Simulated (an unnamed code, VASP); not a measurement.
SiGe3: VASP beside the unnamed code

```xyz
4
Lattice="2.8213 0.0000 0.0000 -1.4106 2.4433 0.0000 0.0000 0.0000 10.5973" Properties=species:S:1:pos:R:3 pbc="T T T"
Si    0.0000    0.0000    0.0000
Ge    0.0000    0.0000    2.6493
Ge    0.0000    0.0000    5.2987
Ge    0.0000    0.0000    7.9480
```

Alike in both runs: task relaxation of cell and atoms; functional PBE; k mesh 6 × 6 × 2; occupations gaussian, width 0.1 eV; no spin polarisation.

```csv
,VASP,unnamed code
version,VASP 6.6.1,unnamed code
potentials or method,"VASP PAW PBE potentials, release 64 (Si, Ge_d), cutoff 600 eV","scalar-relativistic, plane waves, PAW"
valence electrons in the cell,46,46
```

The unnamed code gave:

- gap on the k mesh at the Fermi level, each at its own relaxed structure (eV): none
- relaxed volume (Å³/atom): 18.71
- relaxed length of the cell vector where the two differ most in proportion (Å): 11.129

Question: Estimate VASP's values.

Answer: gap on the k mesh at the Fermi level, each at its own relaxed structure (eV): none; relaxed volume (Å³/atom): 18.77; relaxed length of the cell vector where the two differ most in proportion (Å): 11.207.

A gap of «none» marks a metal or a gap that the smearing closes.

The k mesh is coarse, so the values compare programs but aren't converged. Noted on VASP's run: too few bands were computed for a metal, which may touch its energy and stress.

Run times:

|  | VASP | unnamed code |
| --- | --- | --- |
| wall time | not given | 9.3 s |
| run on | 1 core | 1 thread |
| processor | Intel Xeon 6975P-C (Granite Rapids) | Intel Xeon at 2.7 GHz |
| launch command | `mpirun -np 1 vasp_std > vasp.out` | `dft run input.yaml --threads 1 --pin off --max-ram 2560MiB --backend cpu --events-out ev --progress --plain --runs-dir out` |

Each time is that of a single run on a shared host, so it is rough. The unnamed code's time covers its whole relaxation, of 5 steps. The unnamed code was a development build.

A second look at the settings:

There is a warning in the output of the VASP run above:

```
Your highest band is occupied at some k-points! Unless you are
performing a calculation for an insulator or semiconductor, without
unoccupied bands, you have included TOO FEW BANDS!! Please increase
the parameter NBANDS in file INCAR to ensure that the highest band
is unoccupied at all k-points. It is always recommended to include
a few unoccupied bands to accelerate the convergence of
molecular-dynamics runs (even for insulators or semiconductors),
since the presence of unoccupied bands improves wavefunction
prediction and helps to suppress 'band-crossings'.
```

With 27 bands the highest one wasn't always empty. A run without an empty band can't tell whether further states should be occupied, and if they should, its results are off.

The run was repeated with this line in the INCAR, and nothing else changed:

```
NBANDS = 38
```

The warning no longer appears.

|  | first run | second run |
| --- | --- | --- |
| energy per atom, σ → 0 (eV) | -4.4404 | -4.4495 |
| relaxed volume per atom (Å³) | 18.77 | 18.75 |
| relaxed length of the third cell vector (Å) | 11.207 | 11.135 |

With the change the energy per atom falls by 0.0091 eV. As far as this setting goes, the second run's values are the better ones. But the second run ends far from its input cell, whose plane waves it kept, so it should be relaxed again from there. The other settings and the input cell are as before, and weren't tested.

Both runs used VASP 6.6.1, the later one in a build with local bug fixes that don't change this comparison.
